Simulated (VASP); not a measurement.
# Mg (P6_3/mmc) in VASP: a series of runs, part 2 of 2

VASP 6.6.1. Earlier steps stand in the parts before.

**3. Relaxation of cell and atoms, LDA**

INCAR reads:

```
PREC     = Accurate       # precision mode
ENCUT    = 750            # plane-wave cutoff, eV
EDIFF    = 1E-7           # SCF threshold, eV
ISMEAR   = 0              # smearing method
SIGMA    = 0.1            # smearing width, eV
LREAL    = F              # projectors in reciprocal space
LASPH    = T              # aspherical terms in the spheres
NELM     = 120            # most SCF steps
ALGO     = Normal         # electronic algorithm
ISIF     = 3              # what is computed and relaxed
LWAVE    = F              # write WAVECAR
LCHARG   = F              # write CHGCAR
GGA      = CA             # functional
IBRION   = 2              # ionic algorithm
NSW      = 100            # ionic steps
EDIFFG   = -0.002         # ionic threshold
GGA_COMPAT= F            
NELMIN   = 4
```

KPOINTS reads:

```
regular mesh
0
Gamma
  12 12 8
```

POSCAR reads:

```
Mg
1.0
    3.2093000000      0.0000000000      0.0000000000
   -1.6046500000      2.7793353300      0.0000000000
    0.0000000000      0.0000000000      5.2103000000
Mg
2
Direct
    0.3333333300      0.6666666700      0.2500000000
    0.6666666700      0.3333333300      0.7500000000
```

Potentials or basis: VASP PAW LDA potentials, release 64 (Mg_sv).

Run with:

```console
> cat potpaw_LDA.64/Mg_sv/POTCAR > POTCAR
> mpirun -np 1 vasp_std > vasp.out
```

OUTCAR:

```text
PREC = Accurate
   ENCUT = 750
   EDIFF = 1E-7
   ISMEAR = 0
   LREAL = F
   LASPH = T
   NELM = 120
   ISIF = 3
   GGA = CA
   IBRION = 2
   NSW = 100
   EDIFFG = -0.002
   NELMIN = 4

 ion  position               nearest neighbor table
   1  0.333  0.667  0.250-
   2  0.667  0.333  0.750-

  LATTYP: Found a hexagonal cell.
 ALAT       =     3.2093000000
 C/A-ratio  =     1.6235004518

  Lattice vectors:

 A1 = (   3.2093000000,   0.0000000000,   0.0000000000)
 A2 = (  -1.6046500000,   2.7793353300,   0.0000000000)
 A3 = (   0.0000000000,   0.0000000000,   5.2103000000)

Analysis of symmetry for initial positions (statically):
=====================================================================
 Subroutine PRICEL returns:
 Original cell was already a primitive cell.

 Routine SETGRP: Setting up the symmetry group for a
 hexagonal supercell.

 Subroutine GETGRP returns: Found 24 space group operations
 (whereof 12 operations were pure point group operations)
 out of a pool of 24 trial point group operations.

The static configuration has the point symmetry D_3d.
 The point group associated with its full space group is D_6h.

Analysis of symmetry for dynamics (positions and initial velocities):
=====================================================================
 Subroutine PRICEL returns:
 Original cell was already a primitive cell.

 Routine SETGRP: Setting up the symmetry group for a
 hexagonal supercell.

 Subroutine GETGRP returns: Found 24 space group operations
 (whereof 12 operations were pure point group operations)
 out of a pool of 24 trial point group operations.

The dynamic configuration has the point symmetry D_3d.
 The point group associated with its full space group is D_6h.

 Subroutine INISYM returns: Found 24 space group operations
 (whereof 12 operations are pure point group operations),
 and found     1 'primitive' translations

----------------------------------------------------------------------------------------
[... 131 lines left out ...]
   NGX = 15   NGY = 15   NGZ = 23

--------------------------------------- Ionic step        1  -------------------------------------------

 number of electron      19.9999982 magnetization

 Free energy of the ion-electron system (eV)
  ---------------------------------------------------
  ext. energy  EPLUGINS =         0.00000000
  ---------------------------------------------------
  free energy    TOTEN  =        -3.51701132 eV

  energy without entropy =       -3.51185800  energy(sigma->0) =       -3.51443466

------------------------ aborting loop because EDIFF is reached ----------------------------------------

  FORCE on cell =-STRESS in cart. coord.  units (eV):
  Direction    XX          YY          ZZ          XY          YZ          ZX
  --------------------------------------------------------------------------------------
  -------------------------------------------------------------------------------------
  Total       -0.8328924     -0.8328924     -1.0878943      0.0000000      0.0000000      0.0000000
  in kB      -28.7134579    -28.7134579    -37.5044937      0.0000000      0.0000000      0.0000000
  external PRESSURE =     -31.6438032 kB  Pullay stress =       0.0000000 kB
[... 203 lines left out ...]
--------------------------------------- Ionic step        7  -------------------------------------------

 number of electron      20.0000017 magnetization

 Free energy of the ion-electron system (eV)
  ---------------------------------------------------
  ext. energy  EPLUGINS =         0.00000000
  ---------------------------------------------------
  free energy    TOTEN  =        -3.55823212 eV

  energy without entropy =       -3.55436847  energy(sigma->0) =       -3.55630029

 E-fermi :   2.5156     XC(G=0):  -9.2113

 val. band max:        2.5142683516   @ k =   0.4167   0.1667   0.5000
 cond. band min:       2.5419067005   @ k =   0.3333   0.3333   0.3750
 fundamental gap:      0.0276383489
 Fermi energy:         2.5156043631

 k-point     1 :       0.0000    0.0000    0.0000
  band No.  band energies     occupation
      1     -72.5181      2.00000
      2     -72.5133      2.00000
      3     -40.0346      2.00000
      4     -39.9944      2.00000
      5     -39.9944      2.00000
      6     -39.9877      2.00000
      7     -39.9870      2.00000
      8     -39.9870      2.00000
      9      -4.6387      2.00000
     10       0.9221      2.00000
     11       1.4828      2.00000
     12      13.7176      0.00000
     13      13.7176      0.00000
     14      13.8717      0.00000
[... 377 lines left out ...]
      1     -72.5150      2.00000
      2     -72.5124      2.00000
      3     -40.0233      2.00000
      4     -40.0145      2.00000
      5     -40.0111      2.00000
      6     -40.0013      2.00000
      7     -39.9946      2.00000
      8     -39.9917      2.00000
      9      -2.3049      2.00000
     10       1.9246      2.00000
     11       3.9672      0.00000
     12       5.1466      0.00000
     13       8.1698      0.00000
     14      10.1433      0.00000

 [... further k-points ...]
[... 5 lines left out ...]
  --------------------------------------------------------------------------------------
  -------------------------------------------------------------------------------------
  Total       -0.0014455     -0.0014455      0.0039320      0.0000000      0.0000000      0.0000000
  in kB       -0.0542167     -0.0542167      0.1474785      0.0000000      0.0000000      0.0000000
  external PRESSURE =       0.0130150 kB  Pullay stress =       0.0000000 kB
[... 17 lines left out ...]
  FREE ENERGIE OF THE ION-ELECTRON SYSTEM (eV)
  ---------------------------------------------------
  free  energy   TOTEN  =        -3.5582321172 eV

  energy  without entropy=       -3.5543684691  energy(sigma->0) =       -3.55630029

 reached required accuracy - stopping structural energy minimisation
```

OSZICAR:

```text
N       E                     dE             d eps       ncg     rms          rms(c)
DAV:   1     0.228949040448E+03    0.22895E+03   -0.16838E+04  3042   0.198E+03
DAV:   2     0.228498073144E+02   -0.20610E+03   -0.20419E+03  3026   0.551E+02
DAV:   3    -0.165274862337E+01   -0.24503E+02   -0.24321E+02  4958   0.120E+02
[... 58 lines left out ...]
DAV:   2    -0.355830319666E+01    0.36458E-03   -0.72896E-04  2948   0.467E-01    0.988E-02
DAV:   3    -0.355822608722E+01    0.77109E-04   -0.65105E-04  3392   0.290E-01    0.282E-02
DAV:   4    -0.355822641781E+01   -0.33059E-06   -0.23911E-05  2864   0.744E-02    0.142E-02
DAV:   5    -0.355823213370E+01   -0.57159E-05   -0.91140E-06  3488   0.361E-02    0.395E-03
DAV:   6    -0.355823211716E+01    0.16536E-07   -0.15360E-07  1978   0.715E-03
   7 F= -.35582321E+01 E0= -.35563003E+01  d E =-.122675E-05
```

CONTCAR:

```text
Mg
   1.00000000000000
     3.1379828057274985    0.0000000000000000    0.0000000000000000
    -1.5689914028637493    2.7175728279235285    0.0000000000000000
     0.0000000000000000   -0.0000000000000000    5.0091983637768722
  Mg
     2
Direct
     0.3333333300000021    0.6666666699999979    0.2500000000000000
     0.6666666699999979    0.3333333300000021    0.7500000000000000

  0.00000000E+00  0.00000000E+00  0.00000000E+00
  0.00000000E+00  0.00000000E+00  0.00000000E+00
```

Wall time 2.7 min (1 thread of Intel Xeon 6975P-C (Granite Rapids), shared host); peak memory 0.22 GiB.

What came out:

* Free energy: -3.5582 eV
* Relaxed volume: 21.36 Å³/atom
* Relaxed cell: a = 3.138 Å, b = 3.138 Å, c = 5.009 Å, α = 90.00°, β = 90.00°, γ = 120.00°
* Space group after relaxing (to 0.1 Å): P6_3/mmc (No. 194)
* Energy gained by relaxing: 20.6 meV/atom
* Ionic steps: 7
* Pressure after relaxing: 0.0 GPa
* Band gap on the k mesh: zero (bands 10 and 11 overlap by 2.09 eV)

Step by step:
| step | energy change (eV) | largest force (eV/Å) | pressure (GPa) | volume (Å³) |
| --- | --- | --- | --- | --- |
| 1 | 0.0000 | 0.0000 | -3.16 | 46.47 |
| 2 | -0.0388 | 0.0000 | -0.75 | 43.45 |
| 3 | -0.0408 | 0.0000 | 0.04 | 42.66 |
| 4 | -0.0411 | 0.0000 | 0.08 | 42.68 |
| 5 | -0.0412 | 0.0000 | 0.08 | 42.69 |
| 6 | -0.0412 | 0.0000 | -0.08 | 42.78 |
| 7 | -0.0412 | 0.0000 | 0.00 | 42.72 |

Final structure:
```cif
data_structure
_symmetry_space_group_name_H-M 'P 1'
_symmetry_Int_Tables_number 1
_cell_length_a 3.1380
_cell_length_b 3.1380
_cell_length_c 5.0092
_cell_angle_alpha 90.000
_cell_angle_beta 90.000
_cell_angle_gamma 120.000
_cell_volume 42.72
loop_
_atom_site_label
_atom_site_type_symbol
_atom_site_fract_x
_atom_site_fract_y
_atom_site_fract_z
_atom_site_occupancy
Mg1 Mg 0.33333 0.66667 0.25000 1
Mg2 Mg 0.66667 0.33333 0.75000 1
```

LDA usually gives volumes a few per cent too small. Zero-point motion and thermal expansion aren't in these numbers.

The «fundamental gap» in VASP's log is the distance between the sampled levels on either side of the Fermi energy, which even a metal has on a finite mesh.
